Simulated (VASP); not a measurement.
TiN: vibrations by perturbation theory with LDA

TiN:

```
Ti N
1.0
     0.00000    2.08659    2.08659
     2.08659    0.00000    2.08659
     2.08659    2.08659    0.00000
Ti N
1 1
Direct
  0.00000 0.00000 0.00000
  0.50000 0.50000 0.50000
```

| Item | Value |
| --- | --- |
| Program | VASP 6.6.1 |
| Task | vibrations by perturbation theory |
| Functional | LDA |
| Potentials or basis | VASP PAW LDA potentials, release 64 (Ti_sv, N) |
| Cutoff | 520 eV |
| k mesh | 16 × 16 × 16 |
| Occupations | fermi-dirac, width 0.15 eV |
| Spin | no spin polarisation |
| Dipole correction | no |
| Further INCAR settings | ALGO = Normal; EDIFF = 1e-08; IBRION = 8; NSW = 1 |

```
Highest phonon frequency at Γ : 552 cm⁻¹
```

Phonon frequencies in cm⁻¹ (negative: imaginary):
```
              q point           frequencies
(0.000, 0.000, 0.000)  -1 -1 -1 552 552 552
```

It took 8.7 min on 1 thread of Intel Xeon 8259CL, with other jobs on the host, peak memory 0.33 GiB.

Caveat: the cell stands under pressure or tension, which shifts response properties.

Checking the settings:

There is a warning in the output of the VASP run above:

```
Your highest band is occupied at some k-points! Unless you are
performing a calculation for an insulator or semiconductor, without
unoccupied bands, you have included TOO FEW BANDS!! Please increase
the parameter NBANDS in file INCAR to ensure that the highest band
is unoccupied at all k-points. It is always recommended to include
a few unoccupied bands to accelerate the convergence of
molecular-dynamics runs (even for insulators or semiconductors),
since the presence of unoccupied bands improves wavefunction
prediction and helps to suppress 'band-crossings'.
```

With 12 bands the highest one wasn't always empty. A run without an empty band can't tell whether further states should be occupied, and if they should, its results are off.

The run was repeated with this line in the INCAR, all else as before:

```
NBANDS = 18
```

The warning no longer appears.

|  | first run | second run |
| --- | --- | --- |
| highest mode of the calculated cell (cm⁻¹) | 552 | 552 |

Here the values hardly move, which could only be known by checking.

Both runs used VASP 6.6.1, the later one in a build with local bug fixes. The second took 244 s on one core of an Intel Xeon Platinum 8375C, on a shared host.

Launch command:

```sh
cat potpaw_LDA.64/Ti_sv/POTCAR potpaw_LDA.64/N/POTCAR > POTCAR
mpirun -np 1 vasp_std > vasp.out
```
